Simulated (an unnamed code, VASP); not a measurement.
# Cross-check of ZnSe between VASP and the unnamed code, part 2 of 3

Aim: how closely do two programs agree when they are given the same cell, functional and k mesh? The cell is a member of a volume series, scaled by 1.015 from a relaxed one, so a pressure remains.

VASP 6.6.1 and the unnamed code.

So far: Starting point; the unnamed code: zone-centre phonons, LDA, volume scaled by 1.015.

## (3) VASP: zone-centre phonons, LDA, volume scaled by 1.015

Level of this step: LDA; plane waves and PAW (Zn, Se) (VASP).

The same cell, functional (in two slightly different forms) and mesh now go to VASP, with its own data sets and cutoff.

Lines of VASP's logs that name or quote its potential files are left out.

Input file INCAR:

```
SYSTEM = ZnSe
PREC = Accurate
ENCUT = 450
EDIFF = 1E-08
NELM = 120
ISMEAR = 0
SIGMA = 0.02
LREAL = .FALSE.
ALGO = Normal
GGA = CA
NBANDS = 15
LASPH = .TRUE.
LWAVE = .FALSE.
LCHARG = .FALSE.
KPAR = 4
LEPSILON = .TRUE.
IBRION = 8
NSW = 1
```

Input file POSCAR:

```
ZnSe
1.0
    0.0000000000      2.8011714009      2.8011714009
    2.8011714009      0.0000000000      2.8011714009
    2.8011714009      2.8011714009      0.0000000000
Zn Se
1 1
Direct
    0.0000000000      0.0000000000      0.0000000000
    0.2500000000      0.2500000000      0.2500000000
```

Input file KPOINTS:

```
Automatic mesh
0
Gamma
10 10 10
0 0 0
```

The projector-augmented-wave data sets are Zn and Se (LDA family, release 64).

Run with:

```
mpirun -np 4 vasp_std
```

Output:

```text
[banner, memory and clock lines left out]
running    4 mpi-ranks, on    1 nodes
 distrk:  each k-point on    1 cores,    4 groups
 distr:  one band on    1 cores,    1 groups

 POSCAR found type information on POSCAR ZnSe
 POSCAR found :  2 types and       2 ions
 LDA part: xc-table for (Slater(with rela. corr.)+CA(PZ))
 , standard interpolation
 POSCAR, INCAR and KPOINTS ok, starting setup
 FFT: planning ... GRIDC
 FFT: planning ... GRID_SOFT
 FFT: planning ... GRID
 WAVECAR not read
 entering main loop
       N       E                     dE             d eps       ncg     rms          rms(c)
DAV:   1     0.819009429044E+02    0.81901E+02   -0.82573E+03  1410   0.127E+03
DAV:   2    -0.247402816643E+01   -0.84375E+02   -0.80173E+02  1529   0.247E+02
DAV:   3    -0.763808000145E+01   -0.51641E+01   -0.51429E+01  1781   0.624E+01
DAV:   4    -0.767995025844E+01   -0.41870E-01   -0.41866E-01  1571   0.593E+00
DAV:   5    -0.768016375137E+01   -0.21349E-03   -0.21349E-03  1872   0.395E-01    0.510E+00
DAV:   6    -0.740108645405E+01    0.27908E+00   -0.59116E-01  1972   0.269E+01    0.387E+00
DAV:   7    -0.737557903342E+01    0.25507E-01   -0.16140E-01  1662   0.404E+00    0.160E+00
DAV:   8    -0.737122392978E+01    0.43551E-02   -0.34442E-03  2014   0.791E-01    0.420E-01
DAV:   9    -0.737067201508E+01    0.55191E-03   -0.92604E-04  1676   0.257E-01    0.596E-02
DAV:  10    -0.737068940371E+01   -0.17389E-04   -0.10865E-04  1702   0.109E-01    0.178E-02
DAV:  11    -0.737068310464E+01    0.62991E-05   -0.14166E-05  2171   0.615E-02    0.410E-03
DAV:  12    -0.737068317350E+01   -0.68857E-07   -0.23311E-06  1662   0.110E-02    0.119E-03
DAV:  13    -0.737068319486E+01   -0.21357E-07   -0.73218E-08  1683   0.263E-03    0.509E-04
DAV:  14    -0.737068319546E+01   -0.60481E-09   -0.11125E-09  1034   0.500E-04
   1 F= -.73706832E+01 E0= -.73706832E+01  d E =-.518493E-15
 Linear response reoptimize wavefunctions to high precision
DAV:   1    -0.737068319469E+01    0.76966E-09   -0.15926E-09  1370   0.732E-04
DAV:   2    -0.737068319474E+01   -0.46157E-10   -0.54333E-10   866   0.167E-04
 Linear response G [H, r] |phi>, progress :
  Direction:   1
       N       E                     dE             d eps       ncg     rms
RMM:   1    -0.532872544331E+02   -0.53287E+02    0.16406E+02  2327   0.688E+01
RMM:   2    -0.548747673440E+02   -0.15875E+01   -0.96742E+00  2413   0.231E+01
RMM:   3    -0.550159011085E+02   -0.14113E+00   -0.41566E-01  2508   0.478E+00
RMM:   4    -0.550231335281E+02   -0.72324E-02   -0.32874E-02  2643   0.956E-01
RMM:   5    -0.550227545723E+02    0.37896E-03   -0.53727E-03  2672   0.251E-01
RMM:   6    -0.550226099569E+02    0.14462E-03   -0.14782E-03  2725   0.712E-02
RMM:   7    -0.550225404712E+02    0.69486E-04   -0.53849E-04  2715   0.236E-02
RMM:   8    -0.550225110544E+02    0.29417E-04   -0.20602E-04  2388   0.883E-03
RMM:   9    -0.550224991749E+02    0.11880E-04   -0.15823E-04  2162   0.408E-03
RMM:  10    -0.550224945694E+02    0.46055E-05   -0.12602E-04  1998   0.248E-03
RMM:  11    -0.550224928276E+02    0.17418E-05   -0.11132E-04  1781   0.190E-03
RMM:  12    -0.550224920007E+02    0.82688E-06   -0.11524E-04  1643   0.174E-03
RMM:  13    -0.550224916530E+02    0.34776E-06   -0.89693E-05  1537   0.163E-03
RMM:  14    -0.550224915401E+02    0.11285E-06   -0.10475E-04  1403   0.164E-03
RMM:  15    -0.550224914294E+02    0.11076E-06   -0.12524E-04  1308   0.163E-03
 Linear response G [H, r] |phi>, progress :
  Direction:   2
       N       E                     dE             d eps       ncg     rms
RMM:   1    -0.542276223414E+02   -0.54228E+02    0.13448E+02  2309   0.670E+01
RMM:   2    -0.569581525667E+02   -0.27305E+01   -0.88517E+00  2387   0.219E+01
RMM:   3    -0.570611301691E+02   -0.10298E+00   -0.37211E-01  2500   0.446E+00
RMM:   4    -0.570657289786E+02   -0.45988E-02   -0.31045E-02  2651   0.903E-01
RMM:   5    -0.570653132647E+02    0.41571E-03   -0.54719E-03  2653   0.235E-01
RMM:   6    -0.570651413897E+02    0.17188E-03   -0.14562E-03  2718   0.667E-02
RMM:   7    -0.570650711775E+02    0.70212E-04   -0.53379E-04  2690   0.223E-02
RMM:   8    -0.570650413173E+02    0.29860E-04   -0.19719E-04  2390   0.844E-03
RMM:   9    -0.570650292323E+02    0.12085E-04   -0.10231E-04  2130   0.389E-03
RMM:  10    -0.570650248105E+02    0.44217E-05   -0.56303E-05  1992   0.235E-03
RMM:  11    -0.570650228285E+02    0.19820E-05   -0.35051E-05  1775   0.180E-03
RMM:  12    -0.570650223043E+02    0.52416E-06   -0.34483E-05  1615   0.163E-03
RMM:  13    -0.570650219585E+02    0.34582E-06   -0.33247E-05  1497   0.153E-03
RMM:  14    -0.570650218197E+02    0.13882E-06   -0.32849E-05  1378   0.151E-03
RMM:  15    -0.570650218174E+02    0.23349E-08   -0.33231E-05  1288   0.150E-03
 Linear response G [H, r] |phi>, progress :
  Direction:   3
       N       E                     dE             d eps       ncg     rms
RMM:   1    -0.402914256987E+02   -0.40291E+02    0.29115E+02  2205   0.750E+01
[...]
Direction:   1
       N       E                     dE             d eps       ncg     rms          rms(c)
RMM:   1    -0.937705401673E+00   -0.93771E+00   -0.39728E+00  1980   0.380E+00
RMM:   2    -0.102401624310E+01   -0.86311E-01   -0.15726E-02  2462   0.718E-01
RMM:   3    -0.102436804356E+01   -0.35180E-03   -0.58593E-04  2484   0.118E-01
[...]
RMM:   5    -0.866864779135E+00   -0.77599E-02   -0.12639E-03  9048   0.186E-01    0.286E-02
RMM:   6    -0.867719399730E+00   -0.85462E-03   -0.62268E-05  8643   0.468E-02    0.159E-02
RMM:   7    -0.867953284982E+00   -0.23389E-03   -0.91030E-06  9134   0.137E-02    0.129E-03
RMM:   8    -0.867969493354E+00   -0.16208E-04    0.38552E-07  8891   0.273E-03    0.871E-04
RMM:   9    -0.867967887736E+00    0.16056E-05    0.26417E-08  9440   0.954E-04    0.872E-05
RMM:  10    -0.867970018503E+00   -0.21308E-05   -0.44582E-08  7622   0.276E-04    0.390E-05
RMM:  11    -0.867970660296E+00   -0.64179E-06   -0.31078E-07  6843   0.143E-04    0.102E-05
RMM:  12    -0.867970504415E+00    0.15588E-06   -0.32734E-08  3899   0.837E-05    0.399E-06
 change of polarisation eV/A/(eV/A) component  1 :     1.644     0.402     0.209
 dielectric tensor                  component  1 :     7.767     1.655     0.860
 Linear response to external field, progress :
  Direction:   2
       N       E                     dE             d eps       ncg     rms          rms(c)
RMM:   1    -0.803179527011E+00   -0.80318E+00   -0.33473E+00  7112   0.361E+00
RMM:   2    -0.884858206577E+00   -0.81679E-01   -0.14973E-02  9001   0.691E-01    0.141E+00
RMM:   3    -0.845017014245E+00    0.39841E-01   -0.24175E-02  8703   0.854E-01    0.756E-01
RMM:   4    -0.859093545446E+00   -0.14077E-01   -0.28107E-02  9004   0.882E-01    0.141E-01
RMM:   5    -0.866852974229E+00   -0.77594E-02   -0.12824E-03  9046   0.186E-01    0.287E-02
RMM:   6    -0.867707480136E+00   -0.85451E-03   -0.69014E-05  8645   0.464E-02    0.158E-02
RMM:   7    -0.867941790307E+00   -0.23431E-03   -0.11478E-05  9133   0.136E-02    0.128E-03
RMM:   8    -0.867957133930E+00   -0.15344E-04   -0.71845E-07  8894   0.270E-03    0.870E-04
RMM:   9    -0.867955471305E+00    0.16626E-05   -0.25093E-07  9436   0.946E-04    0.858E-05
RMM:  10    -0.867957563994E+00   -0.20927E-05   -0.14687E-07  7583   0.275E-04    0.393E-05
RMM:  11    -0.867958199903E+00   -0.63591E-06   -0.36160E-07  6831   0.142E-04    0.104E-05
RMM:  12    -0.867958033710E+00    0.16619E-06   -0.43744E-08  3921   0.843E-05    0.398E-06
 change of polarisation eV/A/(eV/A) component  2 :     0.371     1.644     0.182
 dielectric tensor                  component  2 :     1.528     7.767     0.748
 Linear response to external field, progress :
  Direction:   3
       N       E                     dE             d eps       ncg     rms          rms(c)
RMM:   1    -0.802698020185E+00   -0.80270E+00   -0.33425E+00  7112   0.361E+00
RMM:   2    -0.884861527460E+00   -0.82164E-01   -0.14916E-02  9001   0.691E-01    0.141E+00
RMM:   3    -0.845012722206E+00    0.39849E-01   -0.24090E-02  8702   0.854E-01    0.756E-01
RMM:   4    -0.859105235838E+00   -0.14093E-01   -0.28125E-02  9006   0.882E-01    0.142E-01
RMM:   5    -0.866863963067E+00   -0.77587E-02   -0.12793E-03  9046   0.186E-01    0.286E-02
RMM:   6    -0.867719002518E+00   -0.85504E-03   -0.66966E-05  8637   0.467E-02    0.159E-02
RMM:   7    -0.867952947967E+00   -0.23395E-03   -0.10886E-05  9133   0.136E-02    0.129E-03
RMM:   8    -0.867968692021E+00   -0.15744E-04   -0.47382E-07  8907   0.271E-03    0.871E-04
RMM:   9    -0.867967049658E+00    0.16424E-05   -0.19480E-07  9432   0.949E-04    0.849E-05
RMM:  10    -0.867969151524E+00   -0.21019E-05   -0.12461E-07  7566   0.276E-04    0.392E-05
RMM:  11    -0.867969796054E+00   -0.64453E-06   -0.35002E-07  6855   0.143E-04    0.103E-05
RMM:  12    -0.867969642296E+00    0.15376E-06   -0.41202E-08  3934   0.847E-05    0.390E-06
 change of polarisation eV/A/(eV/A) component  3 :     0.300     0.312     1.644
 dielectric tensor                  component  3 :     1.233     1.283     7.767
 Linear response DOF=           2
 Linear response progress:
  Degree of freedom:   1/  2
       N       E                     dE             d eps       ncg     rms          rms(c)
RMM:   1    -0.212893841098E+00   -0.21289E+00   -0.10595E-02  7182   0.204E+00
RMM:   2    -0.211148240548E+00    0.17456E-02   -0.24856E-03  8179   0.375E-01    0.872E-02
RMM:   3    -0.210897760381E+00    0.25048E-03   -0.32084E-05  9190   0.462E-02    0.523E-02
RMM:   4    -0.210593686812E+00    0.30407E-03   -0.15503E-05  9511   0.280E-02    0.269E-03
RMM:   5    -0.210611898630E+00   -0.18212E-04   -0.98882E-07  9856   0.549E-03    0.668E-04
RMM:   6    -0.210609248214E+00    0.26504E-05   -0.23659E-07  9963   0.107E-03    0.339E-04
RMM:   7    -0.210608927328E+00    0.32089E-06   -0.17665E-07  9752   0.374E-04    0.359E-05
RMM:   8    -0.210608614514E+00    0.31281E-06   -0.67434E-08  9919   0.169E-04    0.118E-05
RMM:   9    -0.210608627691E+00   -0.13177E-07   -0.42497E-08 10172   0.104E-04    0.433E-06
RMM:  10    -0.210608625104E+00    0.25872E-08   -0.26593E-08  9307   0.818E-05    0.192E-06
 first order change of Fermi-energy  -0.41155E-04
 force on displaced ion       1 direction 1 :  -6.004  -0.000  -0.000
 Born effective charge ion    1 direction 1 :   2.000   0.000   0.000
 Linear response progress:
  Degree of freedom:   2/  2
       N       E                     dE             d eps       ncg     rms          rms(c)
RMM:   1    -0.825808499569E-01   -0.82581E-01    0.10437E-01 12317   0.174E+00
RMM:   2    -0.819874208428E-01    0.59343E-03   -0.32198E-03  8116   0.491E-01    0.119E-01
RMM:   3    -0.821403052936E-01   -0.15288E-03   -0.16725E-04  8984   0.101E-01    0.650E-02
RMM:   4    -0.824205818247E-01   -0.28028E-03   -0.31570E-05  9124   0.447E-02    0.800E-03
RMM:   5    -0.824266429454E-01   -0.60611E-05    0.12296E-06  9179   0.858E-03    0.384E-03
RMM:   6    -0.824183120540E-01    0.83309E-05    0.30078E-07  9135   0.224E-03    0.160E-03
RMM:   7    -0.824144961567E-01    0.38159E-05   -0.47290E-08  9204   0.877E-04    0.306E-04
RMM:   8    -0.824164033777E-01   -0.19072E-05   -0.26001E-09  9526   0.310E-04    0.421E-05
RMM:   9    -0.824165700987E-01   -0.16672E-06    0.53484E-09  9489   0.124E-04    0.129E-05
RMM:  10    -0.824164622599E-01    0.10784E-06   -0.26932E-09  9623   0.605E-05    0.421E-06
RMM:  11    -0.824164763791E-01   -0.14119E-07   -0.22354E-09  8651   0.467E-05    0.194E-06
RMM:  12    -0.824164812222E-01   -0.48431E-08   -0.35049E-09  5609   0.425E-05    0.209E-07
 first order change of Fermi-energy   0.32337E-03
 force on displaced ion       2 direction 1 :  -5.974   0.000   0.000
 Born effective charge ion    2 direction 1 :  -2.017   0.000   0.000
 Born effective charges drift removed
 Linear response finished
```

## Correction: too coarse a k mesh for the dielectric tensor

The dielectric tensor of VASP's phonon run in step 3 comes from a 10×10×10 mesh. It converges far more slowly with the k mesh than the energy does, because the transitions with the least energy weigh most and often lie in a small part of the zone. VASP doesn't warn of that, so only denser meshes can show it.

The rerun has a denser mesh (without the modes, to save time). Changes to INCAR:

```diff
-KPAR = 4
+KPAR = 16
-IBRION = 8
-NSW = 1
```

KPOINTS:

```
Automatic mesh
0
Gamma
20 20 20
0 0 0
```

KPAR shares the k points among the ranks. Before and after:

| run | k mesh | ε∞ xx |
| --- | --- | --- |
| first run | 10×10×10 | 7.767 |
| the same again | 10×10×10 | 7.767 |
| test | 15×15×15 | 7.516 |
| rerun | 20×20×20 | 7.483 |

The last two rows agree within 0.033 in ε∞, so these results are converged in this setting to about that. The first run was on 4 MPI ranks of AMD EPYC 7R43 (Zen 3), shared host. The new runs used another build of VASP 6.6.1, on 16 MPI ranks of AMD EPYC (Zen 3) in a virtual machine, shared host.

ε∞ xx goes from 7.767 to 7.483 (-3.7 %). These values supersede the first ones. Other numbers and conclusions above still rest on the first settings, and may be off too.

(Part 2 of 3 ends here.)

[Lines on the potential files, build, host, timing and source positions are cut from VASP's logs without a mark.]

[Logs are printed without paths, hosts, clocks, repeated set-up lines and the standing remarks that a program may print on its own settings, such as how far it seeks lower states.]

[Hosts, paths, dates, database ids (printed as entryN), source tags and the programs' standing remarks are cut or masked in the printed files.]
